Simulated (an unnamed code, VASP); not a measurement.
## GaAs: VASP beside the unnamed code

Aim: how closely do two programs agree when they are given the same cell, functional and k mesh?

Main program and level: unnamed code; plane waves, with VASP 6.6.1 beside it; G0W0 gap at PBE.

## (1) The starting structure

Symmetry: F-43m, No. 216, cubic system. Conventional cell: a = 5.654 Å, b = 5.654 Å, c = 5.654 Å, α = 90.00°, β = 90.00°, γ = 90.00°. Nearest to Ga lie 4 As at 2.45 Å. Nearest to As lie 4 Ga at 2.45 Å. Farther neighbours are not listed.

As a file:

```cif
data_structure
_symmetry_space_group_name_H-M 'F-43m'
_symmetry_Int_Tables_number 216
_cell_length_a 5.6537
_cell_length_b 5.6537
_cell_length_c 5.6537
_cell_angle_alpha 90.000
_cell_angle_beta 90.000
_cell_angle_gamma 90.000
_cell_volume 180.72
loop_
_atom_site_label
_atom_site_type_symbol
_atom_site_symmetry_multiplicity
_atom_site_Wyckoff_symbol
_atom_site_fract_x
_atom_site_fract_y
_atom_site_fract_z
_atom_site_occupancy
Ga1 Ga 4 a 0.00000 0.00000 0.00000 1
As1 As 4 d 0.25000 0.25000 0.75000 1
```

## (2) VASP: G0W0 gap, PBE

Quasiparticle shifts depend on high empty states and on the cores, so they are the hardest test of two PAW sets.

Lines of VASP's logs that name or quote its potential files are left out.

The run reads the wave functions of an earlier VASP run, which isn't shown here.

Contents of INCAR:

```
SYSTEM = GaAs
PREC = Accurate
ENCUT = 430
ISMEAR = 0
SIGMA = 0.01
LREAL = .FALSE.
GGA = PE
NBANDS = 104
ALGO = EVGW0
NELMGW = 1
ENCUTGW = 100
NOMEGA = 48
PRECFOCK = Fast
NBANDSGW = 24
LWAVE = .FALSE.
LCHARG = .FALSE.
```

Contents of POSCAR:

```
GaAs
1.0
    0.0000000000      2.8268500000      2.8268500000
    2.8268500000      0.0000000000      2.8268500000
    2.8268500000      2.8268500000      0.0000000000
Ga As
1 1
Direct
    0.0000000000      0.0000000000      0.0000000000
    0.2500000000      0.2500000000      0.2500000000
```

Contents of KPOINTS:

```
Automatic mesh
0
Gamma
8 8 8
0 0 0
```

Potentials, in the order of the species: Ga_d_GW and As_GW (PBE family, release 64).

Launch:

```
$ mpirun -np 8 vasp_std
```

Numbers of over 12 decimals in the logs are rounded to 6 here.

What it wrote:

```text
[banner, memory and clock lines left out]
running    8 mpi-ranks, on    1 nodes
 distrk:  each k-point on    8 cores,    1 groups
 distr:  one band on    1 cores,    8 groups

 POSCAR found type information on POSCAR GaAs
 POSCAR found :  2 types and       2 ions
|                                                                             |
|           W    W    AA    RRRRR   N    N  II  N    N   GGGG   !!!           |
|           W    W   A  A   R    R  NN   N  II  NN   N  G    G  !!!           |
|           W    W  A    A  R    R  N N  N  II  N N  N  G       !!!           |
|           W WW W  AAAAAA  RRRRR   N  N N  II  N  N N  G  GGG   !            |
|           WW  WW  A    A  R   R   N   NN  II  N   NN  G    G                |
|           W    W  A    A  R    R  N    N  II  N    N   GGGG   !!!           |
|                                                                             |
|     For optimal performance we recommend to set                             |
|       NCORE = 2 up to number-of-cores-per-socket                            |
|     NCORE specifies how many cores store one orbital (NPAR=cpu/NCORE).      |
|     This setting can greatly improve the performance of VASP for DFT.       |
|     The default, NCORE=1 might be grossly inefficient on modern             |
|     multi-core architectures or massively parallel machines. Do your [...]  |
|     Unfortunately you need to use the default for GW and RPA                |
|     calculations (for HF NCORE is supported but not extensively tested      |
|     yet).                                                                   |
|                                                                             |

|                                                                             |
|           W    W    AA    RRRRR   N    N  II  N    N   GGGG   !!!           |
|           W    W   A  A   R    R  NN   N  II  NN   N  G    G  !!!           |
|           W    W  A    A  R    R  N N  N  II  N N  N  G       !!!           |
|           W WW W  AAAAAA  RRRRR   N  N N  II  N  N N  G  GGG   !            |
|           WW  WW  A    A  R   R   N   NN  II  N   NN  G    G                |
|           W    W  A    A  R    R  N    N  II  N    N   GGGG   !!!           |
|                                                                             |
|     The default for ENCUTGWSOFT is different in this version of VASP.       |
|     please manually set ENCUTGWSOFT =100 in the INCAR file.                 |
|                                                                             |

 LDA part: xc-table for (Slater+PW92), standard interpolation
 found WAVECAR, reading the header
 POSCAR, INCAR and KPOINTS ok, starting setup
 FFT: planning ... GRIDC
 FFT: planning ... GRID_SOFT
 FFT: planning ... GRID
 reading WAVECAR
 the WAVECAR file was read successfully
 initial charge from wavefunction

 The Fermi energy was updated, please check that it is located mid-gap
 values below the HOMO (VB) or above the LUMO (CB) will cause erroneous energies
 E-fermi :   4.1027

 calculate exact exchange contribution
 the WAVEDER file was read successfully
|                                                                             |
|           W    W    AA    RRRRR   N    N  II  N    N   GGGG   !!!           |
|           W    W   A  A   R    R  NN   N  II  NN   N  G    G  !!!           |
|           W    W  A    A  R    R  N N  N  II  N N  N  G       !!!           |
|           W WW W  AAAAAA  RRRRR   N  N N  II  N  N N  G  GGG   !            |
|           WW  WW  A    A  R   R   N   NN  II  N   NN  G    G                |
|           W    W  A    A  R    R  N    N  II  N    N   GGGG   !!!           |
|                                                                             |
|     Automatic setting of frequency mesh for GW failed. Frequency mesh       |
|     properly not suitable for determining QP energies. Consider             |
|     increasing number of kpoints.                                           |
|                                                                             |

energies w=
    0.000    0.000    0.240    0.000    0.479    0.000    0.716    0.000
    0.951    0.000    1.182    0.000    1.409    0.000    1.632    0.000
    1.850    0.000    2.065    0.000    2.276    0.000    2.483    0.000
    2.687    0.000    2.889    0.000    3.090    0.000    3.289    0.000
    3.489    0.000    3.689    0.000    3.891    0.000    4.095    0.000
    4.303    0.000    4.516    0.000    4.735    0.000    4.963    0.000
    5.200    0.000    5.448    0.000    5.710    0.000    5.989    0.000
    6.288    0.000    6.610    0.000    6.960    0.000    7.347    0.000
    7.774    0.000    8.253    0.000    8.797    0.000    9.421    0.000
   10.147    0.000   11.008    0.000   12.042    0.000   13.317    0.000
   14.926    0.000   17.022    0.000   19.866    0.000   23.938    0.000
   30.241    0.000   41.259    0.000   65.316    0.000  158.252    0.000
 responsefunction array rank=     120
 LDA part: xc-table for (Slater+PW92), standard interpolation

 allocating   6 responsefunctions rank=   120
 shmem allocating  48 responsefunctions rank=   120
[...]
|.........|.........|.........|.........|.........|.........|.........|.........
 performed       1020000 updates of chi_q(r,r)
 total number of BLAS operations        104.22 Gflops
[... 16 lines left out ...]
NQ=   6    0.1250    0.1250    0.0000,
|.........|.........|.........|.........|.........|.........|.........|.........
 performed       9270000 updates of chi_q(r,r)
 total number of BLAS operations        836.96 Gflops
NQ=   7    0.2500    0.1250    0.0000,
|.........|.........|.........|.........|.........|.........|.........|.........
 performed      12002000 updates of chi_q(r,r)
 total number of BLAS operations       1077.97 Gflops
NQ=   8    0.3750    0.1250    0.0000,
|.........|.........|.........|.........|.........|.........|.........|.........
 performed      14734000 updates of chi_q(r,r)
 total number of BLAS operations       1296.57 Gflops
NQ=   9    0.5000    0.1250    0.0000,
|.........|.........|.........|.........|.........|.........|.........|.........
 performed      17466000 updates of chi_q(r,r)
 total number of BLAS operations       1528.49 Gflops
NQ=  10   -0.3750    0.1250    0.0000,
|.........|.........|.........|.........|.........|.........|.........|.........
 performed      20198000 updates of chi_q(r,r)
 total number of BLAS operations       1760.41 Gflops
NQ=  11   -0.2500    0.1250    0.0000,
|.........|.........|.........|.........|.........|.........|.........|.........
 performed      22930000 updates of chi_q(r,r)
 total number of BLAS operations       1979.01 Gflops
NQ=  12   -0.1250    0.1250    0.0000,
|.........|.........|.........|.........|.........|.........|.........|.........
 performed      25183000 updates of chi_q(r,r)
 total number of BLAS operations       2193.18 Gflops
NQ=  13    0.2500    0.2500    0.0000,
|.........|.........|.........|.........|.........|.........|.........|.........
 performed      26857000 updates of chi_q(r,r)
 total number of BLAS operations       2329.81 Gflops
NQ=  14    0.3750    0.2500    0.0000,
|.........|.........|.........|.........|.........|.........|.........|.........
 performed      29589000 updates of chi_q(r,r)
 total number of BLAS operations       2557.25 Gflops
NQ=  15    0.5000    0.2500    0.0000,
|.........|.........|.........|.........|.........|.........|.........|.........
 performed      32321000 updates of chi_q(r,r)
 total number of BLAS operations       2793.69 Gflops
NQ=  16   -0.3750    0.2500    0.0000,
|.........|.........|.........|.........|.........|.........|.........|.........
 performed      35053000 updates of chi_q(r,r)
 total number of BLAS operations       3016.69 Gflops
NQ=  17   -0.2500    0.2500    0.0000,
|.........|.........|.........|.........|.........|.........|.........|.........
 performed      37306000 updates of chi_q(r,r)
 total number of BLAS operations       3186.30 Gflops
NQ=  18    0.3750    0.3750    0.0000,
|.........|.........|.........|.........|.........|.........|.........|.........
 performed      38980000 updates of chi_q(r,r)
 total number of BLAS operations       3331.17 Gflops
NQ=  19    0.5000    0.3750    0.0000,
|.........|.........|.........|.........|.........|.........|.........|.........
 performed      41712000 updates of chi_q(r,r)
 total number of BLAS operations       3558.60 Gflops
NQ=  20   -0.3750    0.3750    0.0000,
|.........|.........|.........|.........|.........|.........|.........|.........
 performed      43965000 updates of chi_q(r,r)
 total number of BLAS operations       3746.15 Gflops
NQ=  21    0.5000    0.5000    0.0000,
|.........|.........|.........|.........|.........|.........|.........|.........
 performed      45264000 updates of chi_q(r,r)
 total number of BLAS operations       3867.44 Gflops
NQ=  22    0.3750    0.2500    0.1250,
|.........|.........|.........|.........|.........|.........|.........|.........
 performed      48276000 updates of chi_q(r,r)
 total number of BLAS operations       4098.87 Gflops
NQ=  23    0.5000    0.2500    0.1250,
|.........|.........|.........|.........|.........|.........|.........|.........
 performed      51707000 updates of chi_q(r,r)
 total number of BLAS operations       4378.90 Gflops
NQ=  24   -0.3750    0.2500    0.1250,
|.........|.........|.........|.........|.........|.........|.........|.........
 performed      54539000 updates of chi_q(r,r)
 total number of BLAS operations       4614.64 Gflops
NQ=  25    0.5000    0.3750    0.1250,
|.........|.........|.........|.........|.........|.........|.........|.........
 performed      57551000 updates of chi_q(r,r)
 total number of BLAS operations       4865.35 Gflops
NQ=  26   -0.3750    0.3750    0.1250,
|.........|.........|.........|.........|.........|.........|.........|.........
 performed      60982000 updates of chi_q(r,r)
 total number of BLAS operations       5162.26 Gflops
NQ=  27   -0.2500    0.3750    0.1250,
|.........|.........|.........|.........|.........|.........|.........|.........
 performed      63814000 updates of chi_q(r,r)
 total number of BLAS operations       5388.85 Gflops
NQ=  28   -0.3750    0.5000    0.1250,
|.........|.........|.........|.........|.........|.........|.........|.........
 performed      66072000 updates of chi_q(r,r)
 total number of BLAS operations       5584.26 Gflops
NQ=  29   -0.2500    0.5000    0.2500,
|.........|.........|.........|.........|.........|.........|.........|.........
 performed      67726000 updates of chi_q(r,r)
 total number of BLAS operations       5738.62 Gflops
 resolving degeneracies of screened two electron integrals

 calculate QP shifts <psi_nk| G(iteration)W_0 |psi_nk>: iteration 1
 entering main loop
```

From OUTCAR (step 2):

```text
ion  position               nearest neighbor table
   1  0.000  0.000  0.000-   2 2.45   2 2.45   2 2.45   2 2.45
   2  0.250  0.250  0.250-   1 2.45   1 2.45   1 2.45   1 2.45

  LATTYP: Found a face centered cubic cell.
 ALAT       =     5.6537000000

 Subroutine GETGRP returns: Found 24 space group operations
 (whereof 24 operations were pure point group operations)

The static configuration has the point symmetry T_d .

 Found     29 irreducible k-points:

   k-points           NKPTS =     29   k-points in BZ     NKDIM =    512   number of bands    NBANDS=    104

   dimension x,y,z NGX =    28 NGY =   28 NGZ =   28
   dimension x,y,z NGXF=    56 NGYF=   56 NGZF=   56

   ENCUT  =  430.0 eV  31.60 Ry    5.62 a.u.   6.76  6.76  6.76*2*pi/ulx,y,z

   NELECT =      18.0000    total number of electrons

  energy-cutoff  :      430.00
  volume of cell :       45.18
      direct lattice vectors                 reciprocal lattice vectors
     0.000000000  2.826850000  2.826850000    -0.176875321  0.176875321  0.176875321
     2.826850000  0.000000000  2.826850000     0.176875321 -0.176875321  0.176875321
     2.826850000  2.826850000  0.000000000     0.176875321  0.176875321 -0.176875321

 k-points in reciprocal lattice and weights: Automatic mesh
   0.00000000  0.00000000  0.00000000       0.002
   0.12500000  0.00000000  0.00000000       0.016
   0.25000000  0.00000000  0.00000000       0.016
   0.37500000  0.00000000  0.00000000       0.016
   0.50000000  0.00000000  0.00000000       0.008
   0.12500000  0.12500000  0.00000000       0.012
   0.25000000  0.12500000  0.00000000       0.047
   0.37500000  0.12500000  0.00000000       0.047
   0.50000000  0.12500000  0.00000000       0.047
[...]
-0.37500000  0.50000000  0.12500000       0.023
  -0.25000000  0.50000000  0.25000000       0.012

 E-fermi :   4.1027

 QP shifts <psi_nk| G(iteration)W_0 |psi_nk>: iteration 1
 for sc-GW calculations column KS-energies equals QP-energies in previous step
 and V_xc(KS)=  KS-energies - (<T + V_ion + V_H > + <T+V_H+V_ion>^1  + <V_x>^1)
 k-point   1 :       0.0000    0.0000    0.0000
  band No.  KS-energies  QP-energies   sigma(KS)   V_xc(KS)     V^pw_x(r,r')   Z            occupation Imag(sigma)
    ...
      6      -8.8797      -9.2021     -11.6525     -11.1373     -18.1165       0.6256       2.0000       0.9416
      7       3.8486       3.4672     -12.3452     -11.8401     -13.2651       0.7552       2.0000       0.0883
      8       3.8486       3.4672     -12.3452     -11.8401     -13.2651       0.7552       2.0000       0.0883
      9       3.8486       3.4672     -12.3452     -11.8401     -13.2651       0.7552       2.0000       0.0883
     10       4.3567       4.8857     -10.8018     -11.4876      -7.7117       0.7714       0.0000      -0.0049
     11       7.5736       7.6902      -9.8567     -10.0107      -5.7046       0.7575       0.0000      -0.0526
     12       7.5736       7.6902      -9.8567     -10.0107      -5.7046       0.7575       0.0000      -0.0526
     13       7.5736       7.6902      -9.8567     -10.0107      -5.7046       0.7575       0.0000      -0.0526
    ...

 k-point   2 :       0.1250    0.0000    0.0000
  band No.  KS-energies  QP-energies   sigma(KS)   V_xc(KS)     V^pw_x(r,r')   Z            occupation Imag(sigma)
    ...
      6      -8.6972      -9.0414     -11.7956     -11.2511     -18.2010       0.6321       2.0000       0.9285
      7       1.8832       1.5874     -11.8766     -11.4786     -13.1152       0.7434       2.0000       0.1055
      8       3.6122       3.2145     -12.2265     -11.6995     -13.1987       0.7548       2.0000       0.0886
      9       3.6122       3.2145     -12.2265     -11.6995     -13.1987       0.7548       2.0000       0.0886
     10       5.4327       5.7935     -10.6869     -11.1575      -7.4442       0.7666       0.0000      -0.0148
     11       7.9212       8.0527      -9.9574     -10.1321      -5.7133       0.7530       0.0000      -0.0581
     12       7.9212       8.0527      -9.9574     -10.1321      -5.7133       0.7530       0.0000      -0.0581
     13       8.0372       8.1843     -10.0241     -10.2192      -5.8765       0.7539       0.0000      -0.0582
    ...

 k-point   3 :       0.2500    0.0000    0.0000
  band No.  KS-energies  QP-energies   sigma(KS)   V_xc(KS)     V^pw_x(r,r')   Z            occupation Imag(sigma)
    ...
      6      -8.1875      -8.5727     -12.1129     -11.5182     -18.3420       0.6478       2.0000       0.8910
      7      -0.2919      -0.7120     -11.7024     -11.1162     -14.1118       0.7166       2.0000       0.1809
      8       3.1698       2.7424     -12.0818     -11.5134     -13.2055       0.7519       2.0000       0.0924
      9       3.1698       2.7424     -12.0818     -11.5134     -13.2055       0.7519       2.0000       0.0924
     10       5.2917       5.5897     -10.1564     -10.5431      -6.7006       0.7707       0.0000      -0.0214
     11       8.4385       8.5696      -9.9264     -10.1015      -5.5080       0.7488       0.0000      -0.0725
     12       8.4385       8.5696      -9.9264     -10.1015      -5.5080       0.7488       0.0000      -0.0725
     13       9.7971      10.0385     -10.0942     -10.4198      -5.3485       0.7415       0.0000      -0.1308
    ...

 k-point   4 :       0.3750    0.0000    0.0000
  band No.  KS-energies  QP-energies   sigma(KS)   V_xc(KS)     V^pw_x(r,r')   Z            occupation Imag(sigma)
    ...
      6      -7.5049      -7.9136     -12.4908     -11.8762     -18.4829       0.6649       2.0000       0.8334
      7      -2.0390      -2.5182     -11.3773     -10.6988     -14.6410       0.7062       2.0000       0.3063
      8       2.8287       2.3813     -12.0107     -11.4129     -13.2675       0.7483       2.0000       0.0958
      9       2.8287       2.3813     -12.0107     -11.4129     -13.2675       0.7483       2.0000       0.0958
     10       4.9655       5.2322     -10.0714     -10.4162      -6.6758       0.7734       0.0000      -0.0224
     11       8.5280       8.6153      -9.6786      -9.7949      -5.2402       0.7512       0.0000      -0.0770
     12       8.5280       8.6153      -9.6786      -9.7949      -5.2402       0.7512       0.0000      -0.0770
     13      11.4854      11.4948      -8.8648      -8.8775      -3.6120       0.7401       0.0000      -0.2224
    ...

[... 4 further parts left out ...]
```

## Following up the warning on the frequency grid

Before these numbers are used, one warning in the log of VASP's run of step 2 needs an answer:

```text
 -----------------------------------------------------------------------------
|                                                                             |
|           W    W    AA    RRRRR   N    N  II  N    N   GGGG   !!!           |
|           W    W   A  A   R    R  NN   N  II  NN   N  G    G  !!!           |
|           W    W  A    A  R    R  N N  N  II  N N  N  G       !!!           |
|           W WW W  AAAAAA  RRRRR   N  N N  II  N  N N  G  GGG   !            |
|           WW  WW  A    A  R   R   N   NN  II  N   NN  G    G                |
|           W    W  A    A  R    R  N    N  II  N    N   GGGG   !!!           |
|                                                                             |
|     Automatic setting of frequency mesh for GW failed. Frequency mesh       |
|     properly not suitable for determining QP energies. Consider             |
|     increasing number of kpoints.                                           |
|                                                                             |
 -----------------------------------------------------------------------------
```

With NOMEGA = 48 and the range left to VASP, the grid reaches 158 eV, and near 10 eV its points lie 0.73 eV apart. Its first step, 0.24 eV, is too large beside a starting gap of 0.51 eV. The warning suggests more k points, but the grid itself can be refined on the same mesh. Unless CSHIFT is set, fewer frequencies also mean a wider broadening of the response, and a wide broadening shifts the quasiparticle levels.

The rerun takes more frequencies, sets the end of the grid's dense part (OMEGAMAX), and fixes CSHIFT so that grid and broadening can be tested one at a time. After a fresh ground state and empty bands, the GW step runs with these changes:

```diff
-NOMEGA = 48
+NOMEGA = 384
+MAXMEM = 1400
+OMEGAMAX = 30
+CSHIFT = 0.2
```

MAXMEM only caps each rank's memory. Started by `mpirun -np 8 vasp_std`, it gives these band edges in OUTCAR:

```text
 k-point   1 :       0.0000    0.0000    0.0000
  band No.  KS-energies  QP-energies   sigma(KS)   V_xc(KS)     V^pw_x(r,r')   Z            occupation Imag(sigma)
    ...
      9       3.8486       3.4915     -12.3120     -11.8401     -13.2651       0.7568       2.0000       0.0244
     10       4.3567       4.8956     -10.7864     -11.4876      -7.7117       0.7686       0.0000      -0.0443
```

The series that tests it:

| run | NOMEGA | OMEGAMAX (eV) | CSHIFT (eV) | spacing near 10 eV (eV) | grid warning | gap (eV) |
| --- | --- | --- | --- | --- | --- | --- |
| first run | 48 | default | default | 0.73 | yes | 1.418 |
| the same again | 48 | default | default | 0.73 | yes | 1.418 |
| test | 192 | 30 | 0.4 | 0.19 | no | 1.439 |
| test | 192 | 30 | 0.2 | 0.19 | no | 1.407 |
| rerun | 384 | 30 | 0.2 | 0.14 | no | 1.404 |
| test | 384 | 30 | 0.1 | 0.14 | no | 1.384 |

Doubling the grid from 192 to 384 points moves the gap by 3 meV, and the warning is gone. Halving the broadening from 0.4 to 0.2 eV moves it by 32 meV, and halving it again by 20 meV. That leaves about 0.05 eV of doubt from the frequency integration. The first run was on 8 MPI ranks of Intel Xeon 6975P-C (Granite Rapids), shared host. The new runs used another build of VASP 6.6.1, on 8 MPI ranks of AMD EPYC (Zen 3) in a virtual machine, shared host.

The gap goes from 1.418 to 1.404 eV. So the coarse grid happened to matter little here, which only the rerun could show. The reruns keep the bands, response cutoff and k mesh of the first, so they say nothing about convergence in those.

[end of part 1 of 2]

[Lines on the potential files, build, host, timing and source positions are cut from VASP's logs without a mark.]

[Logs are printed without paths, hosts, clocks, repeated set-up lines and the standing remarks that a program may print on its own settings, such as how far it seeks lower states.]

[Hosts, paths, dates, database ids (printed as entryN), source tags and the programs' standing remarks are cut or masked in the printed files.]
